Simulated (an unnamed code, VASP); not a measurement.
# Sb: VASP beside the unnamed code

Wanted: the spread between two codes on one cell, functional and k mesh. The cell is taken from a series of runs on this material, whose earlier steps may have relaxed, scaled, displaced or heated it; both programs get it as it stands.

Program: the unnamed code. Level of theory: plane waves, with VASP 6.6.1 beside it; PBE. Results are calculated unless marked as measured.

## Step 1: Starting point

The cell holds 2 atoms: 2 Sb. Cell: a = 4.041 Å, b = 4.103 Å, c = 27.080 Å, α = 90.0°, β = 90.0°, γ = 119.5°. Vacuum lies along c.

## Step 2: VASP: zone-centre phonons, PBE, pair 1

Second derivatives magnify differences that forces hide, and they need a tight electronic threshold.

Lines of VASP's logs that name or quote its potential files are left out.

INCAR reads:

```
SYSTEM = Sb
PREC = Accurate
ENCUT = 500
EDIFF = 1E-08
NELM = 120
ISMEAR = 0
SIGMA = 0.01
LREAL = .FALSE.
ALGO = Normal
GGA = PE
NBANDS = 11
LORBIT = 11
LWAVE = .FALSE.
LCHARG = .FALSE.
ISIF = 2
LDIPOL = .TRUE.
IDIPOL = 3
DIPOL = 0.5 0.5 0.369
LVHAR = .TRUE.
IBRION = 8
LASPH = .TRUE.
GGA_COMPAT = .FALSE.
EFERMI = MIDGAP
NELMDL = -8
KPAR = 2
```

POSCAR reads:

```
Sb
1.0
    4.0407923958      0.0000000000      0.0000000000
   -2.0203961979      3.5708457818      0.0000000000
    0.0000000000      0.0000000000     27.0800000000
Sb
2
Direct
    0.3342752198      0.6685504394      0.3997102927
    0.6657247805      0.3314495608      0.3388421445
```

KPOINTS reads:

```
Automatic mesh
0
Gamma
9 9 1
0 0 0
```

The projector-augmented-wave data sets are Sb (PBE family, release 64).

The run is started by

```bash
mpirun -np 2 vasp_std
```

Numbers of over 12 decimals in the logs are rounded to 6 here.

Log:

```text
[banner, memory and clock lines left out]
running    2 mpi-ranks, on    1 nodes
 distrk:  each k-point on    1 cores,    2 groups
 distr:  one band on    1 cores,    1 groups

 POSCAR found type information on POSCAR Sb
 POSCAR found :  1 types and       2 ions
 LDA part: xc-table for (Slater+PW92), standard interpolation
 POSCAR, INCAR and KPOINTS ok, starting setup
 FFT: planning ... GRIDC
 FFT: planning ... GRID_SOFT
 FFT: planning ... GRID
 WAVECAR not read
 entering main loop
       N       E                     dE             d eps       ncg     rms          rms(c)
DAV:   1     0.556789568536E+02    0.55679E+02   -0.24410E+03   550   0.533E+02
DAV:   2    -0.337570712378E+01   -0.59055E+02   -0.54136E+02   886   0.847E+01
DAV:   3    -0.806246516176E+01   -0.46868E+01   -0.46771E+01   777   0.325E+01
DAV:   4    -0.814331657886E+01   -0.80851E-01   -0.80841E-01   675   0.517E+00
DAV:   5    -0.814553818663E+01   -0.22216E-02   -0.22216E-02   778   0.102E+00
DAV:   6    -0.814561780602E+01   -0.79619E-04   -0.79619E-04   718   0.153E-01
DAV:   7    -0.814562130244E+01   -0.34964E-05   -0.34964E-05   810   0.272E-02
DAV:   8    -0.814562135013E+01   -0.47686E-07   -0.47608E-07   729   0.284E-03    0.298E+00
DAV:   9    -0.811784732557E+01    0.27774E-01   -0.13973E-02   619   0.603E-01    0.184E+00
DAV:  10    -0.809906741469E+01    0.18780E-01   -0.37224E-02   665   0.982E-01    0.101E-01
DAV:  11    -0.809898581541E+01    0.81599E-04   -0.18314E-03   681   0.231E-01    0.388E-02
DAV:  12    -0.809879736220E+01    0.18845E-03   -0.24922E-04   782   0.821E-02    0.201E-02
DAV:  13    -0.809876835335E+01    0.29009E-04   -0.69269E-05   639   0.344E-02    0.125E-02
DAV:  14    -0.809879192930E+01   -0.23576E-04   -0.38850E-05   607   0.223E-02    0.690E-03
[...]
DAV:  19    -0.809903092462E+01   -0.75079E-05   -0.27552E-07   750   0.135E-03    0.336E-04
DAV:  20    -0.809903584314E+01   -0.49185E-05   -0.11801E-07   626   0.840E-04    0.147E-04
DAV:  21    -0.809903818963E+01   -0.23465E-05   -0.71103E-08   625   0.600E-04    0.561E-05
DAV:  22    -0.809903867044E+01   -0.48080E-06   -0.55074E-09   797   0.180E-04    0.275E-05
DAV:  23    -0.809903887923E+01   -0.20879E-06   -0.31309E-09   679   0.133E-04    0.936E-06
DAV:  24    -0.809903891355E+01   -0.34325E-07    0.53446E-10   672   0.357E-05    0.558E-06
DAV:  25    -0.809903893015E+01   -0.16594E-07    0.62739E-10   563   0.244E-05    0.140E-06
DAV:  26    -0.809903893293E+01   -0.27846E-08    0.76149E-10   473   0.815E-06
   1 F= -.80990389E+01 E0= -.80990389E+01  d E =0.000000E+00
 Linear response reoptimize wavefunctions to high precision
DAV:   1    -0.809903893341E+01   -0.47606E-09    0.77854E-10   581   0.392E-06
DAV:   2    -0.809903893344E+01   -0.29104E-10    0.77770E-10   452   0.900E-07
 Linear response DOF=           3
 Linear response progress:
  Degree of freedom:   1/  3
       N       E                     dE             d eps       ncg     rms          rms(c)
RMM:   1    -0.234462799507E-01   -0.23446E-01    0.20918E-02  1934   0.112E+00
RMM:   2    -0.229426815686E-01    0.50360E-03   -0.16831E-03  1444   0.239E-01    0.474E-02
RMM:   3    -0.229147703030E-01    0.27911E-04   -0.71157E-05  1419   0.532E-02    0.266E-02
RMM:   4    -0.228869539091E-01    0.27816E-04   -0.12736E-05  1526   0.226E-02    0.464E-03
RMM:   5    -0.228829435891E-01    0.40103E-05   -0.10734E-06  1600   0.666E-03    0.160E-03
RMM:   6    -0.228797546793E-01    0.31889E-05   -0.11565E-07  1617   0.205E-03    0.345E-04
RMM:   7    -0.228791001097E-01    0.65457E-06   -0.27953E-08  1666   0.632E-04    0.158E-04
RMM:   8    -0.228787266548E-01    0.37345E-06   -0.84345E-09  1624   0.266E-04    0.232E-05
RMM:   9    -0.228787410628E-01   -0.14408E-07   -0.65527E-09  1716   0.794E-05    0.120E-05
RMM:  10    -0.228787834576E-01   -0.42395E-07   -0.26164E-09  1617   0.377E-05    0.335E-06
RMM:  11    -0.228787831317E-01    0.32592E-09    0.20205E-10  1733   0.134E-05    0.107E-06
 first order change of Fermi-energy  -0.50305E-03
 force on displaced ion       1 direction 1 :  -5.957   0.001   0.001
 Linear response progress:
  Degree of freedom:   2/  3
       N       E                     dE             d eps       ncg     rms          rms(c)
RMM:   1    -0.239838451819E-01   -0.23984E-01    0.18032E-02  1139   0.112E+00
RMM:   2    -0.231303107901E-01    0.85353E-03   -0.17811E-03   893   0.250E-01    0.479E-02
RMM:   3    -0.231077256489E-01    0.22585E-04   -0.73529E-05   864   0.540E-02    0.268E-02
RMM:   4    -0.230809547276E-01    0.26771E-04   -0.12860E-05   930   0.227E-02    0.474E-03
RMM:   5    -0.230767963853E-01    0.41583E-05   -0.12052E-06   950   0.692E-03    0.164E-03
RMM:   6    -0.230735562761E-01    0.32401E-05   -0.18865E-07   988   0.210E-03    0.533E-04
RMM:   7    -0.230726158127E-01    0.94046E-06    0.12895E-08  1004   0.649E-04    0.241E-04
RMM:   8    -0.230721362123E-01    0.47960E-06    0.61640E-10   997   0.313E-04    0.472E-05
RMM:   9    -0.230720628752E-01    0.73337E-07   -0.95684E-10  1043   0.106E-04    0.132E-05
RMM:  10    -0.230720958267E-01   -0.32952E-07   -0.44214E-10  1009   0.485E-05    0.347E-06
RMM:  11    -0.230721027752E-01   -0.69484E-08   -0.31913E-11  1066   0.131E-05    0.161E-06
 first order change of Fermi-energy   0.87322E+00
 force on displaced ion       1 direction 2 :   0.000  -5.858  -0.126
 Linear response progress:
  Degree of freedom:   3/  3
       N       E                     dE             d eps       ncg     rms          rms(c)
RMM:   1    -0.405784845489E-01   -0.40578E-01    0.11458E-02  1147   0.104E+00
RMM:   2    -0.396761975009E-01    0.90229E-03   -0.15878E-03  1019   0.237E-01    0.127E-01
RMM:   3    -0.378337807716E-01    0.18424E-02   -0.30752E-03  1020   0.177E-01    0.757E-02
[... 11 lines left out ...]
RMM:  15    -0.376141821880E-01    0.11455E-05   -0.36704E-08  1103   0.322E-04    0.662E-05
RMM:  16    -0.376141990476E-01   -0.16860E-07   -0.31973E-09  1043   0.644E-05    0.290E-05
RMM:  17    -0.376142807993E-01   -0.81752E-07   -0.46813E-09  1074   0.766E-05    0.100E-05
RMM:  18    -0.376145131470E-01   -0.23235E-06   -0.51628E-09  1073   0.274E-05    0.403E-06
RMM:  19    -0.376146991365E-01   -0.18599E-06   -0.31276E-09  1087   0.203E-05    0.823E-06
RMM:  20    -0.376149147577E-01   -0.21562E-06   -0.29109E-09  1065   0.110E-05    0.156E-06
RMM:  21    -0.376149885140E-01   -0.73756E-07   -0.56011E-10   995   0.422E-06    0.256E-06
RMM:  22    -0.376150451256E-01   -0.56612E-07    0.10526E-09   930   0.349E-06    0.673E-07
RMM:  23    -0.376150631611E-01   -0.18035E-07    0.11345E-09   777   0.133E-06    0.517E-07
RMM:  24    -0.376150633745E-01   -0.21349E-09   -0.24353E-10   787   0.142E-06    0.170E-07
 first order change of Fermi-energy   0.21830E+01
 force on displaced ion       1 direction 3 :  -0.000  -0.129  -9.372
 Linear response finished
```

OUTCAR, selected parts (step 2):

```text
ion  position               nearest neighbor table
   1  0.334  0.669  0.400-   2 2.87   2 2.87   2 2.88
   2  0.666  0.331  0.339-   1 2.87   1 2.87   1 2.88

  LATTYP: Found a base centered orthorhombic cell.
 ALAT       =     4.0407923958
 B/A-ratio  =     1.7673987832
 C/A-ratio  =     6.7016558505

 Subroutine GETGRP returns: Found  4 space group operations
 (whereof  2 operations were pure point group operations)

The static configuration has the point symmetry C_1h.
 The point group associated with its full space group is C_2h.

 Found     25 irreducible k-points:

   k-points           NKPTS =     25   k-points in BZ     NKDIM =     25   number of bands    NBANDS=     11

   dimension x,y,z NGX =    30 NGY =   30 NGZ =  200
   dimension x,y,z NGXF=    60 NGYF=   60 NGZF=  400

   ENCUT  =  500.0 eV  36.75 Ry    6.06 a.u.   7.37  7.48 49.37*2*pi/ulx,y,z

   NELECT =      10.0000    total number of electrons

 k-points in reciprocal lattice and weights: Automatic mesh
   0.00000000  0.00000000  0.00000000       0.012
   0.11111111  0.00000000  0.00000000       0.049
   0.22222222 -0.00000000  0.00000000       0.049
   0.33333333  0.00000000  0.00000000       0.049
   0.44444444 -0.00000000  0.00000000       0.049
   0.00000000  0.11111111  0.00000000       0.025
   0.11111111  0.11111111  0.00000000       0.049
   0.22222222  0.11111111  0.00000000       0.049
   0.33333333  0.11111111  0.00000000       0.049
[...]
0.00000000  0.44444444  0.00000000       0.025
   0.11111111  0.44444444  0.00000000       0.025

 dipolmoment           0.000000      0.000000     -0.000000 electrons x Angstroem

 average (electrostatic) potential at core
       1 -95.3251       2 -95.3251

  Total        0.6500774      0.1503556      0.1381296      0.0000000      0.0015438      0.0000000
  in kB        2.6655655      0.6165155      0.5663839      0.0000000      0.0063303      0.0000000
  external PRESSURE =       1.2828216 kB  Pullay stress =       0.0000000 kB

  energy-cutoff  :      500.00
  volume of cell :      390.74
      direct lattice vectors                 reciprocal lattice vectors
     4.040792396  0.000000000  0.000000000     0.247476213  0.140022849  0.000000000
    -2.020396198  3.570845782  0.000000000     0.000000000  0.280045698  0.000000000
     0.000000000  0.000000000 27.080000000     0.000000000  0.000000000  0.036927622

 POSITION                                       TOTAL-FORCE (eV/Angst)
 -----------------------------------------------------------------------------------
      0.00000      2.38729     10.82415        -0.000000      0.000892      0.085012
      2.02040      1.18356      9.17585         0.000000     -0.000892     -0.085012
 -----------------------------------------------------------------------------------
    total drift:                               -0.000000     -0.000001     -0.000003

 Eigenvectors and eigenvalues of the dynamical matrix
 ----------------------------------------------------

   1 f  =    6.135481 THz    38.550366 2PiTHz  204.657628 cm-1    25.374300 meV
             X         Y         Z           dx          dy          dz
      0.000000  2.387291 10.824155     0.000000    0.025641    0.706642
      2.020396  1.183555  9.175845    -0.000000   -0.025641   -0.706642

   2 f  =    4.890575 THz    30.728388 2PiTHz  163.132016 cm-1    20.225783 meV
             X         Y         Z           dx          dy          dz
      0.000000  2.387291 10.824155     0.707107    0.000000   -0.000000
      2.020396  1.183555  9.175845    -0.707107   -0.000000    0.000000

   3 f  =    4.847730 THz    30.459185 2PiTHz  161.702861 cm-1    20.048591 meV
             X         Y         Z           dx          dy          dz
      0.000000  2.387291 10.824155    -0.000000    0.706642   -0.025641
      2.020396  1.183555  9.175845     0.000000   -0.706642    0.025641

   4 f  =    0.000000 THz     0.000000 2PiTHz    0.000001 cm-1     0.000000 meV
             X         Y         Z           dx          dy          dz
      0.000000  2.387291 10.824155     0.686297   -0.151078    0.078561
      2.020396  1.183555  9.175845     0.686297   -0.151078    0.078561

   5 f/i=    0.000000 THz     0.000000 2PiTHz    0.000000 cm-1     0.000000 meV
             X         Y         Z           dx          dy          dz
      0.000000  2.387291 10.824155    -0.143017   -0.334330    0.606440
      2.020396  1.183555  9.175845    -0.143017   -0.334330    0.606440

   6 f/i=    0.000000 THz     0.000000 2PiTHz    0.000002 cm-1     0.000000 meV
             X         Y         Z           dx          dy          dz
      0.000000  2.387291 10.824155    -0.092425   -0.604482   -0.355047
      2.020396  1.183555  9.175845    -0.092425   -0.604482   -0.355047

 ELASTIC MODULI CONTR FROM IONIC RELAXATION (kBar)
 Direction    XX          YY          ZZ          XY          YZ          ZX
 --------------------------------------------------------------------------------
 XX         -30.5437    -11.8360    -45.6799      0.0000    -24.3039      0.0000
 YY         -11.8360    -29.9849    -46.6404     -0.0000     21.2162     -0.0000
 ZZ         -45.6799    -46.6404   -101.2900     -0.0000     -1.4430     -0.0000
 XY           0.0000     -0.0000     -0.0000    -11.0799      0.0000    -26.2316
 YZ         -24.3039     21.2162     -1.4430      0.0000    -56.2883      0.0000
 ZX           0.0000     -0.0000     -0.0000    -26.2316      0.0000    -62.1027
 --------------------------------------------------------------------------------

 vacuum level on the upper side and lower side of the slab         1.764         1.764
```

The gap is read on the k-mesh alone, so it is an upper bound where the band edges lie off the mesh. Energies printed during the response cycles are not total energies of the cell.

## Step 3: unnamed code: zone-centre phonons, PBE, pair 1

The unnamed code runs on its PAW soft_1 files.

The same cell, functional and mesh now go to the unnamed code, which takes its cutoff from its data sets.

input.yaml reads:

```yaml
crystal:
  lattice:
    - [4.0407923958, 0.0, 0.0]
    - [-2.0203961979, 3.5708457818, 0.0]
    - [0.0, 0.0, 27.08]
  atoms:
    - { symbol: Sb, position: [0.3342752196, 0.6685504393, 0.3997102927] }
    - { symbol: Sb, position: [0.6657247804, 0.3314495607, 0.3388421445] }
  periodic: [true, true, false]
kpoints:
  mp_grid: { grid: [9, 9, 1] }
hamiltonian:
  xc: pbe
  pseudopotentials: { kind: paw, paw: { folder: soft_1 } }
scf:
  occupations: { method: fixed }
output:
  eigenvalues: true
phonons:
  method: dfpt
```

The run is started by

```bash
dft run input.yaml --threads 4 --pin off --max-ram 16384MiB --backend cpu --events-out ev --progress --plain --runs-dir out
```

Log:

```text
Warning: crystal.symmetry: narrowed to the stabiliser of the run's FFT grids — unitary ops 4 → 2. A phonons.method: dfpt run fills in the rows of the dynamical matrix that it does not solve by its symmetry operations, which is exact only for operations that map its FFT grids onto themselves: filled in by any other, the frequencies could depend on the order in which like atoms are typed, or, by more than the grids' own error, on where the crystal sits among the grids' points. Excluded: 2 operations. The run can therefore solve more perturbations, solve them on more k-points, or both, and cost more. [rest of the remark cut]
Engine: dft, aarch64-unknown-linux-gnu
Pseudopotentials: kind: paw
Pseudopotential: Sb, paw, valence charge 15, recommended cutoff 420 eV (normal), soft_1/Sb.paw
Functional definition: PBE
  parameter kappa = 0.804
  parameter beta = 0.066725
  exchange = pbe_x(kappa = kappa, mu = beta*pi^2/3)
  correlation = pbe_c(beta = beta)
Crystal: 2 atoms, lattice volume = 390.739 Å³
Basis set: ecut = 420 eV, 7599 PW (Γ), exchange–correlation on 60×60×384 points (8 copies of the dense FFT grid, shifted against one another)
Bands: 19, of which v1, the nominal top of the filled ones, is band 15 counted from 1 (14 counted from 0)
Symmetry: 4 space group operations
k-points: 25 of 81 (irreducible under 2 space group operations, time reversal used)
Non-local potential: Sb, projectors of the file, l = 0: 2, l = 1: 2, l = 2: 2, l = 3: 1
PAW form: soft (Blöchl's): semilocal exchange-correlation on the pseudo side does not see the compensation charge
PAW one-centre angular grid: Sb, 590 points (default); XC on 64 Gauss nodes
Initial density: superposition of atomic densities (neutral atoms: chi_scale 0, normalization atom)
Initial wavefunctions: pseudopotential atomic-orbital guess
Functional: x = pbe(κ = 0.804, μ = 0.219515), c = pbe(β = 0.066725)
iter 1 solved again at ethr=8.00e-4 eV; its pass at ethr=3.10e-3 eV (dr2=2.40e-1 eV) is discarded
SCF iter   1: F=—  HF=-12969.017936 eV  |F-HF|=—  |Δ(HF+E_count)|=         —  Δρ=7.66e-3  dr2=2.44e-1  ethr=8.00e-4  ⟨swp⟩=2.2  Hψ=3435  notcnv=0  defer=41
preconditioner: auto → Resta (q_TF=auto, 1.779 Å⁻¹)  ε∞=1.5  [insulator: Δε(μ)=1.181 eV  Ē_g=8.037 eV  n_scr=20 (ndim 8)  ℏωp=5.9 eV  f_vac=0.767  ε∞_Penn≈1.5  vacuum switching on, ρ_ref=4.7e-3 e/Å³]
SCF iter   2: F=—  HF=-12968.988712 eV  |F-HF|=—  |Δ(HF+E_count)|=   2.92e-2  Δρ=4.02e-3  dr2=5.79e-2  ethr=8.00e-4  ⟨swp⟩=2.4  Hψ=575  notcnv=0  defer=49
SCF iter   3: F=—  HF=-12968.985881 eV  |F-HF|=—  |Δ(HF+E_count)|=   2.83e-3  Δρ=5.61e-4  dr2=5.77e-4  ethr=1.93e-4  ⟨swp⟩=4.0  Hψ=971  notcnv=0  defer=50
SCF iter   4: F=—  HF=-12968.985888 eV  |F-HF|=—  |Δ(HF+E_count)|=   7.65e-6  Δρ=1.18e-4  dr2=5.42e-5  ethr=1.92e-6  ⟨swp⟩=2.9  Hψ=1017  notcnv=0  defer=50
SCF iter   5: F=—  HF=-12968.985903 eV  |F-HF|=—  |Δ(HF+E_count)|=   1.50e-5  Δρ=4.63e-5  dr2=6.10e-6  ethr=1.81e-7  ⟨swp⟩=3.8  Hψ=1054  notcnv=0  defer=50
SCF iter   6: F=—  HF=-12968.985912 eV  |F-HF|=—  |Δ(HF+E_count)|=   8.64e-6  Δρ=1.17e-5  dr2=4.86e-7  ethr=2.03e-8  ⟨swp⟩=2.0  Hψ=594  notcnv=0  defer=50
SCF iter   7: F=—  HF=-12968.985948 eV  |F-HF|=—  |Δ(HF+E_count)|=   3.58e-5  Δρ=1.83e-6  dr2=1.35e-8  ethr=1.62e-9  ⟨swp⟩=3.5  Hψ=997  notcnv=0  defer=49
SCF iter   8: F=—  HF=-12968.985948 eV  |F-HF|=—  |Δ(HF+E_count)|=   8.03e-9  Δρ=3.19e-7  dr2=3.89e-10  ethr=4.48e-11  ⟨swp⟩=3.3  Hψ=990  notcnv=0  defer=48
SCF iter   9: F=-12968.985948 eV  HF=-12968.985948 eV  |F-HF|=9.09e-12  |Δ(HF+E_count)|=  3.64e-11  Δρ=3.68e-8  dr2=5.32e-12  ethr=1.00e-12  ⟨swp⟩=22.3  Hψ=4882  notcnv=0
SCF 1 converged in 9 iterations: F = -12968.985948 eV  dr2 = 5.32e-12
  greatest PAW one-centre occupation: 0.996 electrons in one spin orbital (limit 2), on the Sb atom at site 1 (counted from 0), in its partial waves of l = 2
DFPT response loops at Γ: preconditioner auto → none (the input reference at scf.mixing.eps_inf says where Resta's filter doesn't serve); β = 0.50; Broyden in place of MSR1
SCF converged after 9 iterations
Free energy (F): -12968.985948 eV
Harris-Foulkes:  -12968.985948 eV  (|F-HF|=9.09e-12)
Internal energy: -12968.985948 eV  (E = F + TS)
E sigma→0 (E₀):  -12968.985948 eV
Fermi energy:    -4.640928 eV
--- Per-component energies (eV) ---
  E_band       = -757.447242
  E_kinetic    = 324.150927
  E_local      = -35248.371413  (includes V_loc(G=0)·N_el)
  E_nonlocal   = 779.423524
  E_hartree    = 17140.620293
  E_xc         = -196.541153
  E_vxc        = -179.820188  (∫ρ·V_xc dr)
  E_paw        = -9087.209202  (= ΣΔE_a)
  E_vpaw       = -714.071207  (= ΣTr[D̂ρ^β])
  E_aug_tail   = 0.000275  (compensation charges beyond the density's cutoff)
  E_ewald      = 13318.940800
  E_smearing   = -0.000000  (= −TS)
  E_closure    = -0.000000  (closes the sum)
  Σ components = -12968.985948   (vs F -12968.985948, Δ=0.00e0)
--- Band table (eV; the first three rows and the last of 25) ---
  k-point 0: bands = [... 11 lower, -11.1707, -5.4872, -4.8064, -4.6409, -3.0931, -1.9777 (-1.9777°), -1.8925, -0.5359]
  k-point 1: bands = [... 11 lower, -11.1652, -5.9116, -5.4323, -4.9231, -2.5613, -1.9474, -1.6271, -0.3560]
  k-point 2: bands = [... 11 lower, -11.2591, -7.2405, -5.4563, -5.3871, -3.2288, -1.2728 (-1.2727°), -1.2435, -0.0463]
  k-point 24: bands = [... 11 lower, -11.9554, -7.5204, -7.5177, -5.6500, -2.5204, -2.3627, -0.9807, 0.9615]
  ° read free of the cell's end (the report's vacuum.weakly_bound_levels)
--- Phonons (Γ-DFPT): 6 representative perturbations + reference, on 25 of 81 k-points (Σ response iterations 22) ---
  ASR residual: 1.073e-4 → 0.000e0 eV/Å²; symmetrization residual: 6.267e-6 eV/Å²
  The last average, over the group as it would stand without the narrowing to the FFT grids, took up to 1.776e-15 eV/Å² of the zone centre's force constants
  ASR residual per site (eV/Å²): 1.07e-4 1.03e-4
  Γ frequencies (cm⁻¹): 0.00 0.00 0.00 159.76 161.18 200.98
  non-analytic LO–TO correction: not included (Born effective charges unavailable; polar crystals: no LO–TO splitting at Γ)
```

The job ended after 35 s (4 threads of Arm Neoverse V1, shared host; peak memory 1.1 GiB).

## Rerun: the dipole correction in a response run

The input of VASP's phonon run in step 2 combines linear response (IBRION = 8) with the dipole correction (LDIPOL). VASP doesn't warn of that, but in this version the combination can spoil the modes that move atoms along the normal.

The rerun leaves the dipole correction out. Changes to INCAR:

```diff
-LDIPOL = .TRUE.
-IDIPOL = 3
-DIPOL = 0.5 0.5 0.369
-LVHAR = .TRUE.
-KPAR = 2
+KPAR = 4
```

KPAR shares the k points among the ranks. The runs side by side:

| run | LDIPOL |
| --- | --- |
| first run | on |
| rerun | off |
| finite displacements | on |

The modes in cm⁻¹, with imaginary ones negative and each column sorted, so that a row need not be the same vibration throughout:

| no. | first run | rerun | finite displacements | unnamed code, unchanged |
| --- | --- | --- | --- | --- |
| 1 | 0.0 | 0.0 | 0.0 | 0.0 |
| 2 | 0.0 | 0.0 | 0.0 | 0.0 |
| 3 | 0.0 | 0.0 | 0.0 | 0.0 |
| 4 | 161.7 | 161.7 | 161.7 | 159.8 |
| 5 | 163.1 | 163.1 | 163.1 | 161.2 |
| 6 | 204.7 | 204.6 | 204.5 | 201.0 |

Finite displacements (IBRION = 6) are an independent check, and do work with the dipole correction. Row by row, the rerun and that check differ by at most 0.1 cm⁻¹. The first run was on 2 MPI ranks of AMD EPYC 7R43 (Zen 3), shared host. The new runs used another build of VASP 6.6.1, on 4 MPI ranks of AMD EPYC (Zen 3) in a virtual machine, shared host.

Row by row, the first run and the rerun differ by at most 0.1 cm⁻¹. Row by row, the rerun and the unnamed code differ by at most 3.6 cm⁻¹. The other numbers above are still those of the first settings.

(Part 1 of 2 ends here.)

[Lines on the potential files, build, host, timing and source positions are cut from VASP's logs without a mark.]

[Logs are printed without paths, hosts, clocks, repeated set-up lines and the standing remarks that a program may print on its own settings, such as how far it seeks lower states.]

[Hosts, paths, dates, database ids (printed as entryN), source tags and the programs' standing remarks are cut or masked in the printed files.]

[VASP runs that did not converge can be left out without a line of their own.]
